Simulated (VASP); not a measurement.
Here is a VASP 6.6.1 calculation.

Contents of POSCAR:

```
PbSe
1.0
    0.0000000000      3.1089437882      3.1089437882
    3.1089437882      0.0000000000      3.1089437882
    3.1089437882      3.1089437882      0.0000000000
Pb Se
1 1
Direct
    0.0000000000      0.0000000000      0.0000000000
    0.5000000000      0.5000000000      0.5000000000
```

INCAR.step1

```
SYSTEM = PbSe
ALGO     = Normal         ! electronic algorithm
EDIFF    = 1E-8           ! SCF threshold, eV
ENCUT    = 500            ! plane-wave cutoff, eV
GGA      = PE             ! functional
ISMEAR   = 0              ! smearing method
LASPH    = .True.         ! aspherical terms in the spheres
LCHARG   = .False.        ! write CHGCAR
LREAL    = .False.        ! projectors in reciprocal space
LWAVE    = .True.         ! write WAVECAR
NELM     = 60             ! most SCF steps
PREC     = Accurate       ! precision mode
SIGMA    = 0.01           ! smearing width, eV
```

File INCAR.step2:

```
SYSTEM = PbSe
ALGO     = Exact          ! electronic algorithm
EDIFF    = 1E-8           ! SCF threshold, eV
ENCUT    = 500            ! plane-wave cutoff, eV
GGA      = PE             ! functional
ISMEAR   = 0              ! smearing method
ISTART   = 1            
LASPH    = .True.         ! aspherical terms in the spheres
LCHARG   = .False.        ! write CHGCAR
LOPTICS  = .True.         ! frequency-dependent dielectric function
LREAL    = .False.        ! projectors in reciprocal space
LWAVE    = .True.         ! write WAVECAR
NBANDS   = 108            ! bands
NELM     = 1              ! most SCF steps
PREC     = Accurate       ! precision mode
SIGMA    = 0.01           ! smearing width, eV
```

INCAR.step3

```
SYSTEM = PbSe
ALGO     = EVGW0          ! electronic algorithm
EDIFF    = 1E-8           ! SCF threshold, eV
ENCUT    = 500            ! plane-wave cutoff, eV
ENCUTGW  = 80.0           ! cutoff of the response function
GGA      = PE             ! functional
ISMEAR   = 0              ! smearing method
ISTART   = 1            
LASPH    = .True.         ! aspherical terms in the spheres
LCHARG   = .False.        ! write CHGCAR
LREAL    = .False.        ! projectors in reciprocal space
LWAVE    = .False.        ! write WAVECAR
NBANDS   = 108            ! bands
NBANDSGW = 19           
NELMGW   = 1            
NOMEGA   = 48             ! frequency points
PREC     = Accurate       ! precision mode
PRECFOCK = Fast         
SIGMA    = 0.01           ! smearing width, eV
```

KPOINTS

```
k-points
0
Gamma
  4 4 4
  0 0 0
```

Potentials or basis: VASP PAW PBE potentials, release 64 (Pb_d_GW, Se_GW).

Launch:

```console
$ cat potpaw_PBE.64/Pb_d_GW/POTCAR potpaw_PBE.64/Se_GW/POTCAR > POTCAR
$ cp INCAR.step1 INCAR
$ mpirun -np 1 vasp_std > vasp.out
$ cp INCAR.step2 INCAR
$ mpirun -np 1 vasp_std > vasp.out
$ cp INCAR.step3 INCAR
$ mpirun -np 1 vasp_std > vasp.out
```

Problem. What does it give for the quasiparticle gap?

Solution. 1.33 eV.

Problem. What does it give for the least direct quasiparticle gap?

Solution. 1.33 eV.

Problem. What does it give for the band gap of the starting levels on the mesh?

Solution. 0.43 eV.

Problem. Estimate the least direct gap of the starting levels on the mesh.

Solution. 0.43 eV.

Caveat: the k points lie up to 0.44 Å⁻¹ apart; screening cutoff and mesh are small and nothing is extrapolated, so the quasiparticle values aren't converged; spin-orbit coupling is left out, which moves the levels of the heavy elements.

The VASP run behind this (2 atoms in its input) took 2.8 min on one MPI rank of Intel Xeon 6975P-C (Granite Rapids). The host was shared with other jobs.

A second look at the settings:

The output of the VASP run above holds a warning:

```
Automatic setting of frequency mesh for GW failed. Frequency mesh
properly not suitable for determining QP energies. Consider
increasing number of kpoints.
```

The frequency grid, with NOMEGA = 48 and OMEGAMAX left to VASP, is too coarse for a Kohn–Sham gap of 0.43 eV. The warning speaks of k-points, but it appears when OMEGAMAX/NOMEGA is more than about half the Kohn–Sham gap, and a denser frequency grid ends it on the same k mesh.

The run was repeated with these lines in the INCAR, all else as before:

```
NOMEGA = 160
OMEGAMAX = 30
```

The warning no longer appears. A third run, with NOMEGA = 256, tests whether that is enough.

|  | first run | second run | third run |
| --- | --- | --- | --- |
| quasiparticle gap (eV) | 1.33 | 0.65 | 0.63 |

The coarse grid made the gap 0.68 eV wider than the second run's. Refining further moves it by only 0.02 eV, so about 0.63 eV is the value to keep from these settings. The k mesh, the bands and the response cutoff are unchanged, so this says nothing about their convergence.

All runs used VASP 6.6.1, the later ones in a build with local bug fixes that don't change this comparison. The second took 229 s on one core of an Intel Xeon 6975P-C, on a shared host.
